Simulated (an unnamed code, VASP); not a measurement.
# WSeS in two plane-wave programs, part 2 of 2

One calculation is typed for both programs; each brings its own data sets. How far apart do they land? The cell is taken from a series of runs on this material, whose earlier steps may have relaxed, scaled, displaced or heated it; both programs get it as it stands. Other levels of theory on this material are compared in a session of their own.

VASP 6.6.1 and the unnamed code.

So far: Starting point; VASP: zone-centre phonons, PBEsol.

### Step 3. The unnamed code: zone-centre phonons, PBEsol

Level of this step: the unnamed code beside VASP: Kohn-Sham DFT, plane waves, PBEsol (unnamed code).

The unnamed code runs on its PAW soft_1 files.

The same cell, functional and mesh now go to the unnamed code, which takes its cutoff from its data sets.

input.yaml reads:

```yaml
crystal:
  lattice:
    - [3.110786332, 0.0, 0.0]
    - [-1.555393166, 2.6940199892, 0.0]
    - [0.0, 0.0, 30.4]
  atoms:
    - { symbol: W, position: [0.3333333333, 0.6666666667, 0.3297621004] }
    - { symbol: S, position: [0.6666666667, 0.3333333333, 0.3814124646] }
    - { symbol: Se, position: [0.6666666667, 0.3333333333, 0.2723780665] }
  periodic: [true, true, false]
kpoints:
  mp_grid: { grid: [12, 12, 1] }
hamiltonian:
  xc: pbesol
  pseudopotentials: { kind: paw, paw: { folder: soft_1 }, xc_functional: pbe }
scf:
  occupations: { method: fixed }
output:
  eigenvalues: true
phonons:
  method: dfpt
```

Run with:

```
$ dft run input.yaml --threads 4 --pin off --max-ram 16384MiB --backend cpu --events-out ev --progress --plain --runs-dir out
```

Numbers of over 12 decimals in the logs are rounded to 6 here.

Output:

```text
Engine: dft, aarch64-unknown-linux-gnu
Pseudopotentials: kind: paw
Pseudopotential: W, paw, valence charge 14, recommended cutoff 420 eV (normal), soft_1/W.paw
Pseudopotential: S, paw, valence charge 6, recommended cutoff 420 eV (normal), soft_1/S.paw
Pseudopotential: Se, paw, valence charge 16, recommended cutoff 420 eV (normal), soft_1/Se.paw
Functional definition: PBEsol
  exchange = pbesol_x
  correlation = pbesol_c
Crystal: 3 atoms, lattice volume = 254.768 Å³
Basis set: ecut = 420 eV, 4949 PW (Γ), exchange–correlation on 48×48×432 points (8 copies of the dense FFT grid, shifted against one another)
Bands: 22, of which v1, the nominal top of the filled ones, is band 18 counted from 1 (17 counted from 0)
Symmetry: 6 space group operations
k-points: 43 of 144 (irreducible under 2 space group operations, time reversal used)
Non-local potential: W, projectors of the file, l = 0: 3, l = 1: 2, l = 2: 2, l = 3: 1
Non-local potential: S, projectors of the file, l = 0: 2, l = 1: 2, l = 2: 1
Non-local potential: Se, projectors of the file, l = 0: 2, l = 1: 2, l = 2: 3, l = 3: 1
PAW form: soft (Blöchl's): semilocal exchange-correlation on the pseudo side does not see the compensation charge
PAW frozen core: W, regenerated for the run's functional, and the local potential with it (the file was generated under x = pbe(κ = 0.804, μ = 0.219515), c = pbe(β = 0.066725))
PAW frozen core: S, regenerated for the run's functional, and the local potential with it (the file was generated under x = pbe(κ = 0.804, μ = 0.219515), c = pbe(β = 0.066725))
PAW frozen core: Se, regenerated for the run's functional, and the local potential with it (the file was generated under x = pbe(κ = 0.804, μ = 0.219515), c = pbe(β = 0.066725))
PAW one-centre angular grid: W, 590 points (default); XC on 64 Gauss nodes
PAW one-centre angular grid: S, 110 points (default); XC on 64 Gauss nodes
PAW one-centre angular grid: Se, 590 points (default); XC on 64 Gauss nodes
Initial density: superposition of atomic densities (neutral atoms: chi_scale 0, normalization atom)
Initial wavefunctions: pseudopotential atomic-orbital guess
Functional: x = pbesol(κ = 0.804, μ = 0.123457), c = pbesol(β = 0.046)
SCF iter   1: F=—  HF=-16569.271890 eV  |F-HF|=—  |Δ(HF+E_count)|=         —  Δρ=1.81e-2  dr2=1.90e0  ethr=3.10e-3  ⟨swp⟩=7.2  Hψ=5652  notcnv=0  defer=71
preconditioner: auto → Resta (q_TF=auto, 1.969 Å⁻¹)  ε∞=2.2  [insulator: Δε(μ)=1.887 eV  Ē_g=9.048 eV  n_scr=18 (ndim 8)  ℏωp=9.9 eV  f_vac=0.760  ε∞_Penn≈2.2  vacuum switching on, ρ_ref=5.9e-3 e/Å³]
SCF iter   2: F=—  HF=-16568.989527 eV  |F-HF|=—  |Δ(HF+E_count)|=   2.82e-1  Δρ=1.18e-2  dr2=1.89e0  ethr=3.10e-3  ⟨swp⟩=4.9  Hψ=2260  notcnv=0  defer=81
SCF iter   3: F=—  HF=-16568.904291 eV  |F-HF|=—  |Δ(HF+E_count)|=   8.52e-2  Δρ=7.52e-3  dr2=1.19e0  ethr=3.10e-3  ⟨swp⟩=4.7  Hψ=1727  notcnv=0  defer=80
SCF iter   4: F=—  HF=-16568.800763 eV  |F-HF|=—  |Δ(HF+E_count)|=   1.04e-1  Δρ=3.39e-3  dr2=1.18e-1  ethr=3.10e-3  ⟨swp⟩=2.6  Hψ=1439  notcnv=0  defer=76
SCF iter   5: F=—  HF=-16568.797074 eV  |F-HF|=—  |Δ(HF+E_count)|=   3.69e-3  Δρ=1.40e-3  dr2=5.84e-3  ethr=3.27e-4  ⟨swp⟩=3.5  Hψ=1778  notcnv=0  defer=84
SCF iter   6: F=—  HF=-16568.796957 eV  |F-HF|=—  |Δ(HF+E_count)|=   1.17e-4  Δρ=3.59e-4  dr2=2.80e-4  ethr=1.62e-5  ⟨swp⟩=4.4  Hψ=2237  notcnv=0  defer=86
SCF iter   7: F=—  HF=-16568.797025 eV  |F-HF|=—  |Δ(HF+E_count)|=   6.79e-5  Δρ=1.27e-4  dr2=5.84e-5  ethr=7.79e-7  ⟨swp⟩=3.0  Hψ=2047  notcnv=0  defer=86
SCF iter   8: F=—  HF=-16568.797027 eV  |F-HF|=—  |Δ(HF+E_count)|=   1.78e-6  Δρ=3.84e-5  dr2=4.59e-6  ethr=1.62e-7  ⟨swp⟩=4.0  Hψ=2226  notcnv=0  defer=86
SCF iter   9: F=—  HF=-16568.797031 eV  |F-HF|=—  |Δ(HF+E_count)|=   4.03e-6  Δρ=6.70e-6  dr2=3.16e-7  ethr=1.27e-8  ⟨swp⟩=3.2  Hψ=1739  notcnv=0  defer=85
SCF iter  10: F=—  HF=-16568.797026 eV  |F-HF|=—  |Δ(HF+E_count)|=   4.98e-6  Δρ=1.99e-6  dr2=2.25e-8  ethr=8.78e-10  ⟨swp⟩=3.4  Hψ=2014  notcnv=0  defer=82
SCF iter  11: F=—  HF=-16568.797026 eV  |F-HF|=—  |Δ(HF+E_count)|=   2.14e-8  Δρ=1.19e-6  dr2=8.48e-9  ethr=6.26e-11  ⟨swp⟩=4.0  Hψ=2388  notcnv=0  defer=82
SCF iter  12: F=—  HF=-16568.797026 eV  |F-HF|=—  |Δ(HF+E_count)|=  6.04e-10  Δρ=3.19e-7  dr2=1.71e-9  ethr=2.36e-11  ⟨swp⟩=3.1  Hψ=1615  notcnv=0  defer=82
SCF iter  13: F=—  HF=-16568.797026 eV  |F-HF|=—  |Δ(HF+E_count)|=  6.91e-10  Δρ=1.26e-7  dr2=1.19e-10  ethr=4.75e-12  ⟨swp⟩=3.0  Hψ=1450  notcnv=0  defer=81
SCF iter  14: F=-16568.797026 eV  HF=-16568.797026 eV  |F-HF|=6.18e-11  |Δ(HF+E_count)|=  7.42e-10  Δρ=3.37e-8  dr2=3.74e-12  ethr=1.00e-12  ⟨swp⟩=20.6  Hψ=9349  notcnv=0
SCF 1 converged in 14 iterations: F = -16568.797026 eV  dr2 = 3.74e-12
  greatest PAW one-centre occupation: 1.000 electrons in one spin orbital (limit 2), on the Se atom at site 2 (counted from 0), in its partial waves of l = 2
DFPT response loops at Γ: preconditioner auto → none (the input reference at scf.mixing.eps_inf says where Resta's filter doesn't serve); β = 0.50; Broyden in place of MSR1
SCF converged after 14 iterations
Free energy (F): -16568.797026 eV
Harris-Foulkes:  -16568.797026 eV  (|F-HF|=6.18e-11)
Internal energy: -16568.797026 eV  (E = F + TS)
E sigma→0 (E₀):  -16568.797026 eV
Fermi energy:    -5.356430 eV
--- Per-component energies (eV) ---
  E_band       = -1141.290726
  E_kinetic    = 643.586812
  E_local      = -88438.162514  (includes V_loc(G=0)·N_el)
  E_nonlocal   = -340.638426
  E_hartree    = 43881.901017
  E_xc         = -440.723522
  E_vxc        = -406.955406  (∫ρ·V_xc dr)
  E_paw        = -11129.714726  (= ΣΔE_a)
  E_vpaw       = -362.922868  (= ΣTr[D̂ρ^β])
  E_aug_tail   = -0.000204  (compensation charges beyond the density's cutoff)
  E_ewald      = 39253.662280
  E_core_change = 1.292259  (= ΣΔE_core)
  E_smearing   = -0.000000  (= −TS)
  E_closure    = 0.000000  (closes the sum)
  Σ components = -16568.797026   (vs F -16568.797026, Δ=0.00e0)
--- Band table (eV; the first three rows and the last of 43) ---
  k-point 0: bands = [... 14 lower, -7.8070, -6.2632, -6.2632, -5.8941, -2.0790, -2.0790, -1.7786, -1.7786]
  k-point 1: bands = [... 14 lower, -7.7079, -6.4412, -6.4097, -5.8689, -2.3775, -2.1961 (-2.1961°), -2.0662, -1.7300]
  k-point 2: bands = [... 14 lower, -7.5431, -6.7774, -6.7305, -5.9927, -3.1607, -2.3387, -2.3056, -1.3211]
  k-point 42: bands = [... 14 lower, -9.0965, -8.7172, -7.4311, -5.8663, -3.1056, -2.1526, -1.5921, -0.1429]
  ° read free of the cell's end (the report's vacuum.weakly_bound_levels)
--- Phonons (Γ-DFPT): 6 representative perturbations + reference, on 43 of 144 k-points (Σ response iterations 28) ---
  k mesh reduced under 2 symmetry operations, with k and −k counted as one. Each operation leaves every solved perturbation unchanged. A smaller set is not used because it would not reduce the number of displacements times k-points to solve
  ASR residual: 3.356e-5 → 0.000e0 eV/Å²; symmetrization residual: 2.487e-5 eV/Å²
  ASR residual per site (eV/Å²): 9.92e-6 2.72e-5 3.36e-5
  Γ frequencies (cm⁻¹): 0.00 0.00 0.00 204.48 204.48 283.43 339.04 339.04 430.22
  non-analytic LO–TO correction: not included (Born effective charges unavailable; polar crystals: no LO–TO splitting at Γ)
```

The job ended after 66 s (4 threads of Arm Neoverse V1, shared host; peak memory 1.2 GiB).

The column dr2 measures how far the density is from self-consistency, as an energy; F and HF (Harris–Foulkes) agree once it is small.

### Step 4. Comparison

Known differences besides the potentials themselves: fixed occupations in the unnamed code, narrow Gaussian smearing in VASP; the unnamed code cuts the interaction across the vacuum, VASP repeats the sheet with a dipole correction (LDIPOL); the data sets hold 36 valence electrons in the unnamed code (on its PAW soft_1 files) and 18 in VASP; the cutoff is 420 eV in the unnamed code and 600 eV in VASP; the unnamed code makes its cores anew for this functional, VASP keeps those of its PBE data sets. Total energies have different zeros and are not compared.

Compared:

| quantity | unnamed code | VASP | difference |
| --- | --- | --- | --- |
| frequency 1 of the sorted lists (cm⁻¹) | 0.0 | -27.6 | +27.6 |

That frequency is where the two lists differ most. Here are all the zone-centre modes by rising frequency (cm⁻¹; imaginary ones negative). Three are rigid translations and should lie at zero:

| program | modes |
| --- | --- |
| unnamed code | 0.0, 0.0, 0.0, 204.5, 204.5, 283.4, 339.0, 339.0, 430.2 |
| VASP | -27.6, 0.0, 0.0, 205.5, 205.5, 287.7, 341.2, 341.2, 452.0 |

Not compared: the zone-centre modes one by one (VASP has an acoustic mode far from zero). Where the cell holds vacuum, a pressure given here is an average over it and none of the material.

### Step 5. Results

| Item | Value |
| --- | --- |
| difference in frequency 1 of the sorted lists (zone-centre phonons, PBEsol) | 28 cm⁻¹ |

What this shows: The difference in frequency 1 of the sorted lists is 28 cm⁻¹ (zone-centre phonons, PBEsol). The data sets hold unlike numbers of valence electrons (36 in the unnamed code and 18 in VASP), so part of the differences may come from the potentials. What causes the difference of the zone-centre phonons, PBEsol pair stays open here. 5 further pairs of this series are not shown here. How closely two codes agree says nothing of how well the functional describes the real material.

### Going back: the dipole correction in a response run

The run discussed here is from an earlier part, so its input isn't shown above.

The input of VASP's phonon run of WSeS at PBEsol with 84.92 Å³ of cell an atom combines linear response (IBRION = 8) with the dipole correction (LDIPOL). VASP doesn't warn of that, but in this version the combination can spoil the modes that move atoms along the normal. The modes show it: a free slab can be moved in any direction at no cost, so three of them must be zero, yet only two lie within 10 cm⁻¹ of zero.

The rerun leaves the dipole correction out. Changes to INCAR:

```diff
-LDIPOL = .TRUE.
-IDIPOL = 3
-DIPOL = 0.5 0.5 0.328
-LVHAR = .TRUE.
-KPAR = 2
+KPAR = 8
```

KPAR shares the k points among the ranks. Before and after:

| run | LDIPOL |
| --- | --- |
| first run | on |
| rerun | off |
| finite displacements | on |

The modes in cm⁻¹, with imaginary ones negative and each column sorted, so that a row need not be the same vibration throughout:

| no. | first run | rerun | finite displacements | unnamed code, unchanged |
| --- | --- | --- | --- | --- |
| 1 | -27.6 | 0.0 | 0.0 | 0.0 |
| 2 | 0.0 | 0.0 | 0.0 | 0.0 |
| 3 | 0.0 | 0.0 | 0.0 | 0.0 |
| 4 | 205.5 | 205.5 | 205.4 | 204.5 |
| 5 | 205.5 | 205.5 | 205.4 | 204.5 |
| 6 | 287.7 | 285.9 | 285.9 | 283.4 |
| 7 | 341.2 | 341.2 | 341.1 | 339.0 |
| 8 | 341.2 | 341.2 | 341.1 | 339.0 |
| 9 | 452.0 | 433.6 | 433.6 | 430.2 |

Finite displacements (IBRION = 6) are an independent check, and do work with the dipole correction. Row by row, the rerun and that check differ by at most 0.1 cm⁻¹. The first run was on 2 MPI ranks of AMD EPYC 7R43 (Zen 3), shared host. The new runs used another build of VASP 6.6.1, on 8 MPI ranks of AMD EPYC (Zen 3) in a virtual machine, shared host.

Row by row, the first run and the rerun differ most at no. 1 (-27.6 against 0.0 cm⁻¹) and no. 9 (452.0 against 433.6 cm⁻¹). Row by row, the rerun and the unnamed code differ by at most 3.4 cm⁻¹. The new values replace the first ones. The other numbers above are still those of the first settings.

[Lines on the potential files, build, host, timing and source positions are cut from VASP's logs without a mark.]

[Logs are printed without paths, hosts, clocks, repeated set-up lines and the standing remarks that a program may print on its own settings, such as how far it seeks lower states.]

[Hosts, paths, dates, database ids (printed as entryN), source tags and the programs' standing remarks are cut or masked in the printed files.]

[VASP runs that did not converge can be left out without a line of their own.]
